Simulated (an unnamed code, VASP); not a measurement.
# SnTe2: VASP beside the unnamed code, part 2 of 2

One calculation is typed for both programs; each brings its own data sets. How far apart do they land? The cell is taken from a series of runs on this material, whose earlier steps may have relaxed, scaled, displaced or heated it; both programs get it as it stands.

VASP 6.6.1 and the unnamed code.

So far: Set-up; VASP: zone-centre phonons, PBE.

## Step 3: unnamed code: zone-centre phonons, PBE

Level of this step: the unnamed code beside VASP: Kohn-Sham DFT, plane waves, PBE (unnamed code).

The unnamed code runs on its PAW soft_1 files.

The same cell, functional, mesh and smearing now go to the unnamed code, which takes its cutoff from its data sets.

input.yaml

```yaml
crystal:
  lattice:
    - [3.9922915692, 0.0, 0.0]
    - [-1.9961457846, 3.4574259182, 0.0]
    - [0.0, 0.0, 32.41096548]
  atoms:
    - { symbol: Sn, position: [0.3333333333, 0.6666666667, 0.3085375537] }
    - { symbol: Te, position: [0.6666666667, 0.3333333333, 0.3701601841] }
    - { symbol: Te, position: [0.6666666667, 0.3333333333, 0.2469149233] }
  periodic: [true, true, false]
kpoints:
  mp_grid: { grid: [12, 12, 1] }
hamiltonian:
  xc: pbe
  pseudopotentials: { kind: paw, paw: { folder: soft_1 } }
scf:
  occupations: { method: methfessel_paxton, width: 0.2 }
output:
  eigenvalues: true
phonons:
  method: dfpt
```

On the command line:

```sh
$ dft run input.yaml --threads 4 --pin off --max-ram 16384MiB --backend cpu --events-out ev --progress --plain --runs-dir out
```

Numbers of over 12 decimals in the logs are rounded to 6 here.

Log:

```text
Warning: crystal.symmetry: narrowed to the stabiliser of the run's FFT grids — unitary ops 12 → 6. A phonons.method: dfpt run fills in the rows of the dynamical matrix that it does not solve by its symmetry operations, which is exact only for operations that map its FFT grids onto themselves: filled in by any other, the frequencies could depend on the order in which like atoms are typed, or, by more than the grids' own error, on where the crystal sits among the grids' points. Excluded: 6 operations. The run can therefore solve more perturbations, solve them on more k-points, or both, and cost more. [rest of the remark cut]
Engine: dft, aarch64-unknown-linux-gnu
Pseudopotentials: kind: paw
Pseudopotential: Sn, paw, valence charge 14, recommended cutoff 420 eV (normal), soft_1/Sn.paw
Pseudopotential: Te, paw, valence charge 16, recommended cutoff 420 eV (normal), soft_1/Te.paw
Functional definition: PBE
  parameter kappa = 0.804
  parameter beta = 0.066725
  exchange = pbe_x(kappa = kappa, mu = beta*pi^2/3)
  correlation = pbe_c(beta = beta)
Crystal: 3 atoms, lattice volume = 447.370 Å³
Basis set: ecut = 420 eV, 8821 PW (Γ), exchange–correlation on 54×54×450 points (8 copies of the dense FFT grid, shifted against one another)
Bands: 28, of which v1, the nominal top of the filled ones, is band 23 counted from 1 (22 counted from 0)
Symmetry: 12 space group operations
k-points: 43 of 144 (irreducible under 2 space group operations, time reversal used)
Non-local potential: Sn, projectors of the file, l = 0: 2, l = 1: 2, l = 2: 2, l = 3: 1
Non-local potential: Te, projectors of the file, l = 0: 2, l = 1: 2, l = 2: 2, l = 3: 1
PAW form: soft (Blöchl's): semilocal exchange-correlation on the pseudo side does not see the compensation charge
PAW one-centre angular grid: Sn, 590 points (default); XC on 64 Gauss nodes
PAW one-centre angular grid: Te, 590 points (default); XC on 64 Gauss nodes
Initial density: superposition of atomic densities (neutral atoms: chi_scale 0, normalization atom)
Initial wavefunctions: pseudopotential atomic-orbital guess
Functional: x = pbe(κ = 0.804, μ = 0.219515), c = pbe(β = 0.066725)
iter 1 solved again at ethr=7.76e-4 eV; its pass at ethr=3.10e-3 eV (dr2=3.57e-1 eV) is discarded
SCF iter   1: F=—  HF=-19984.102111 eV  |F-HF|=—  |Δ(HF+E_count)|=         —  Δρ=7.44e-3  dr2=3.55e-1  ethr=7.76e-4  ⟨swp⟩=1.9  Hψ=9906  notcnv=0
preconditioner: auto → LDOS  [metal: Δε(μ)=0.122 eV  Ē_g=8.019 eV  σ=0.200 eV  W_gap=0.48  n_scr=48 (ndim 8)  ℏωp=7.0 eV  f_vac=0.745  D(μ)=3.54/eV (n_scr^D=12)  β→1.0]
SCF iter   2: F=—  HF=-19984.026146 eV  |F-HF|=—  |Δ(HF+E_count)|=   7.60e-2  S|Δr|=    0.00e0  Δρ=2.75e-3  dr2=5.72e-2  ethr=7.72e-4  ⟨swp⟩=4.1  Hψ=2526  notcnv=0
SCF iter   3: F=—  HF=-19984.029612 eV  |F-HF|=—  |Δ(HF+E_count)|=   3.47e-3  S|Δr|=    0.00e0  Δρ=1.39e-3  dr2=1.52e-2  ethr=1.24e-4  ⟨swp⟩=3.4  Hψ=2702  notcnv=0
SCF iter   4: F=—  HF=-19984.024132 eV  |F-HF|=—  |Δ(HF+E_count)|=   5.48e-3  S|Δr|=    0.00e0  Δρ=4.87e-4  dr2=2.00e-3  ethr=3.31e-5  ⟨swp⟩=3.1  Hψ=2653  notcnv=0
SCF iter   5: F=—  HF=-19984.023769 eV  |F-HF|=—  |Δ(HF+E_count)|=   3.63e-4  S|Δr|=    0.00e0  Δρ=1.05e-4  dr2=6.58e-5  ethr=4.35e-6  ⟨swp⟩=3.5  Hψ=2671  notcnv=0
SCF iter   6: F=—  HF=-19984.023777 eV  |F-HF|=—  |Δ(HF+E_count)|=   7.68e-6  S|Δr|=    0.00e0  Δρ=2.76e-5  dr2=8.69e-6  ethr=1.43e-7  ⟨swp⟩=2.4  Hψ=1891  notcnv=0
SCF iter   7: F=—  HF=-19984.023777 eV  |F-HF|=—  |Δ(HF+E_count)|=   3.57e-7  S|Δr|=    0.00e0  Δρ=6.96e-6  dr2=2.03e-7  ethr=1.89e-8  ⟨swp⟩=2.7  Hψ=1951  notcnv=0
SCF iter   8: F=—  HF=-19984.023771 eV  |F-HF|=—  |Δ(HF+E_count)|=   6.11e-6  S|Δr|=    0.00e0  Δρ=1.73e-6  dr2=2.52e-8  ethr=4.42e-10  ⟨swp⟩=3.8  Hψ=2837  notcnv=0
SCF iter   9: F=—  HF=-19984.023771 eV  |F-HF|=—  |Δ(HF+E_count)|=   3.04e-8  S|Δr|=    0.00e0  Δρ=5.74e-7  dr2=1.40e-9  ethr=5.47e-11  ⟨swp⟩=3.6  Hψ=2636  notcnv=0
SCF iter  10: F=—  HF=-19984.023771 eV  |F-HF|=—  |Δ(HF+E_count)|=   4.69e-9  S|Δr|=    0.00e0  Δρ=2.22e-7  dr2=3.10e-10  ethr=3.04e-12  ⟨swp⟩=3.0  Hψ=2464  notcnv=0
SCF iter  11: F=-19984.023771 eV  HF=-19984.023771 eV  |F-HF|=3.89e-10  |Δ(HF+E_count)|=   1.20e-9  S|Δr|=    0.00e0  Δρ=3.07e-8  dr2=5.67e-12  ethr=1.00e-12  ⟨swp⟩=15.8  Hψ=10253  notcnv=0
SCF 1 converged in 11 iterations: F = -19984.023771 eV  dr2 = 5.67e-12
  greatest PAW one-centre occupation: 0.998 electrons in one spin orbital (limit 2), on the Te atom at site 1 (counted from 0), in its partial waves of l = 2
DFPT response loops at Γ: preconditioner auto → none (partly filled bands, converged f_vac=0.747); β = 0.50; Broyden in place of MSR1
SCF converged after 11 iterations
Stability not checked: this state was not tested for a lower state beside it, because cold or Methfessel-Paxton smearing, or corrected tetrahedra, fill the levels in a way that the test cannot read (fill_not_monotonic; see scf.lower_state_search)
Free energy (F): -19984.023771 eV
Harris-Foulkes:  -19984.023771 eV  (|F-HF|=3.89e-10)
Internal energy: -19984.015869 eV  (E = F + TS)
E sigma→0 (E₀):  -19984.021796 eV
Entropy (-TS):   -0.007902 eV (-2.634 meV/atom)
Fermi energy:    -5.261472 eV
--- Per-component energies (eV) ---
  E_band       = -1255.267699
  E_kinetic    = 509.136833
  E_local      = -88989.470771  (includes V_loc(G=0)·N_el)
  E_nonlocal   = 275.542257
  E_hartree    = 44171.894399
  E_xc         = -368.760752
  E_vxc        = -281.227759  (∫ρ·V_xc dr)
  E_paw        = -13710.523503  (= ΣΔE_a)
  E_vpaw       = -1113.037922  (= ΣTr[D̂ρ^β])
  E_aug_tail   = 0.000466  (compensation charges beyond the density's cutoff)
  E_ewald      = 38128.165201
  E_smearing   = -0.007902  (= −TS)
  E_closure    = 0.000000  (closes the sum)
  Σ components = -19984.023771   (vs F -19984.023771, Δ=0.00e0)
--- Band table (eV; the first three rows and the last of 43) ---
  k-point 0: bands = [... 19 lower, -5.2872, -5.2872, -4.5851, -4.5795, -4.5795, -1.7446 (-1.7446°), -1.7446 (-1.7446°), -1.5687, ... 1 higher]
  k-point 1: bands = [... 19 lower, -6.0506, -5.4411, -5.0623, -4.6574, -4.1520, -1.9988, -1.6094 (-1.6093°), -1.2284, ... 1 higher]
  k-point 2: bands = [... 19 lower, -7.1242, -5.9572, -5.7982, -4.8558, -4.0787, -2.3460, -1.3585 (-1.3585°), -0.8466, ... 1 higher]
  k-point 42: bands = [... 19 lower, -8.4400, -8.2389, -6.7813, -5.7586, -5.0264, -3.0661, -0.9701, -0.9456, ... 1 higher]
  ° read free of the cell's end (the report's vacuum.weakly_bound_levels)
--- Phonons (Γ-DFPT): 6 representative perturbations + reference, on 43 of 144 k-points (Σ response iterations 24) ---
  ASR residual: 1.020e-4 → 0.000e0 eV/Å²; symmetrization residual: 5.701e-5 eV/Å²
  The last average, over the group as it would stand without the narrowing to the FFT grids, took up to 2.863e-5 eV/Å² of the zone centre's force constants
  ASR residual per site (eV/Å²): 1.02e-4 4.34e-5 4.33e-5
  Γ frequencies (cm⁻¹): -25.85 -25.85 0.00 0.00 0.00 87.96 91.38 91.38 102.19
  non-analytic LO–TO correction: not included (Born effective charges unavailable; polar crystals: no LO–TO splitting at Γ)
```

The job ended after 2 min (4 threads of Arm Neoverse V1, shared host; peak memory 2 GiB).

The column dr2 measures how far the density is from self-consistency, as an energy; F and HF (Harris–Foulkes) agree once it is small.

## Step 4: Differences

Known differences besides the potentials themselves: the unnamed code cuts the interaction across the vacuum, VASP repeats the sheet with a dipole correction (LDIPOL); the data sets hold 46 valence electrons in the unnamed code (on its PAW soft_1 files) and 26 in VASP; the cutoff is 420 eV in the unnamed code and 500 eV in VASP. Total energies have different zeros and are not compared.

Both answers:

| quantity | unnamed code | VASP | difference |
| --- | --- | --- | --- |
| frequency 1 of the sorted lists (cm⁻¹) | -25.9 | -59.2 | +33.4 |

That frequency is where the two lists differ most. Here are all the zone-centre modes by rising frequency (cm⁻¹; imaginary ones negative). Three are rigid translations and should lie at zero:

| program | modes |
| --- | --- |
| unnamed code | -25.9, -25.9, 0.0, 0.0, 0.0, 88.0, 91.4, 91.4, 102.2 |
| VASP | -59.2, -25.5, -25.5, -0.6, -0.6, 88.6, 90.8, 90.8, 94.0 |

Not compared: the zone-centre modes one by one (VASP has an acoustic mode far from zero). Where the cell holds vacuum, a pressure given here is an average over it and none of the material.

## Step 5: Results

- difference in frequency 1 of the sorted lists (zone-centre phonons, PBE): 33 cm⁻¹

The difference in frequency 1 of the sorted lists is 33 cm⁻¹ (zone-centre phonons, PBE). The data sets hold unlike numbers of valence electrons (46 in the unnamed code and 26 in VASP), so part of the differences may come from the potentials. What causes the difference of the zone-centre phonons, PBE pair stays open here. 1 further pair of this series is not shown here. How closely two codes agree says nothing of how well the functional describes the real material.

## A fault in the set-up: the dipole correction in a response run

This part doesn't show the input or log of the run discussed here.

The input of VASP's phonon run of SnTe2 at PBE with ENCUT = 500 combines linear response (IBRION = 8) with the dipole correction (LDIPOL). VASP doesn't warn of that, but in this version the combination can spoil the modes that move atoms along the normal. The modes show it: a free slab can be moved in any direction at no cost, so three of them must be zero, yet only two lie within 10 cm⁻¹ of zero.

The rerun leaves the dipole correction out. Changes to INCAR:

```diff
-LDIPOL = .TRUE.
-IDIPOL = 3
-DIPOL = 0.5 0.5 0.309
-LVHAR = .TRUE.
-KPAR = 2
+KPAR = 4
```

KPAR shares the k points among the ranks. The runs side by side:

| run | LDIPOL |
| --- | --- |
| first run | on |
| rerun | off |
| finite displacements | on |

The modes in cm⁻¹, with imaginary ones negative and each column sorted, so that a row need not be the same vibration throughout:

| no. | first run | rerun | finite displacements | unnamed code, unchanged |
| --- | --- | --- | --- | --- |
| 1 | -59.2 | -25.5 | -26.1 | -25.9 |
| 2 | -25.5 | -25.5 | -26.1 | -25.9 |
| 3 | -25.5 | -0.6 | -0.5 | 0.0 |
| 4 | -0.6 | -0.6 | -0.5 | 0.0 |
| 5 | -0.6 | 0.0 | 0.0 | 0.0 |
| 6 | 88.6 | 88.6 | 88.6 | 88.0 |
| 7 | 90.8 | 90.8 | 91.0 | 91.4 |
| 8 | 90.8 | 90.8 | 91.0 | 91.4 |
| 9 | 94.0 | 102.9 | 102.9 | 102.2 |

Finite displacements (IBRION = 6) are an independent check, and do work with the dipole correction. Row by row, the rerun and that check differ by at most 0.6 cm⁻¹. The first run was on 2 MPI ranks of AMD EPYC 9R45 (Zen 5), shared host. The new runs used another build of VASP 6.6.1, on 4 MPI ranks of AMD EPYC (Zen 3) in a virtual machine, shared host.

Row by row, the first run and the rerun differ most at no. 1 (-59.2 against -25.5 cm⁻¹), no. 3 (-25.5 against -0.6 cm⁻¹) and no. 9 (94.0 against 102.9 cm⁻¹). Row by row, the rerun and the unnamed code differ by at most 0.8 cm⁻¹. The new values replace the first ones. The other numbers above are still those of the first settings.

[Lines on the potential files, build, host, timing and source positions are cut from VASP's logs without a mark.]

[Logs are printed without paths, hosts, clocks, repeated set-up lines and the standing remarks that a program may print on its own settings, such as how far it seeks lower states.]

[Hosts, paths, dates, database ids (printed as entryN), source tags and the programs' standing remarks are cut or masked in the printed files.]

[VASP runs that did not converge can be left out without a line of their own.]
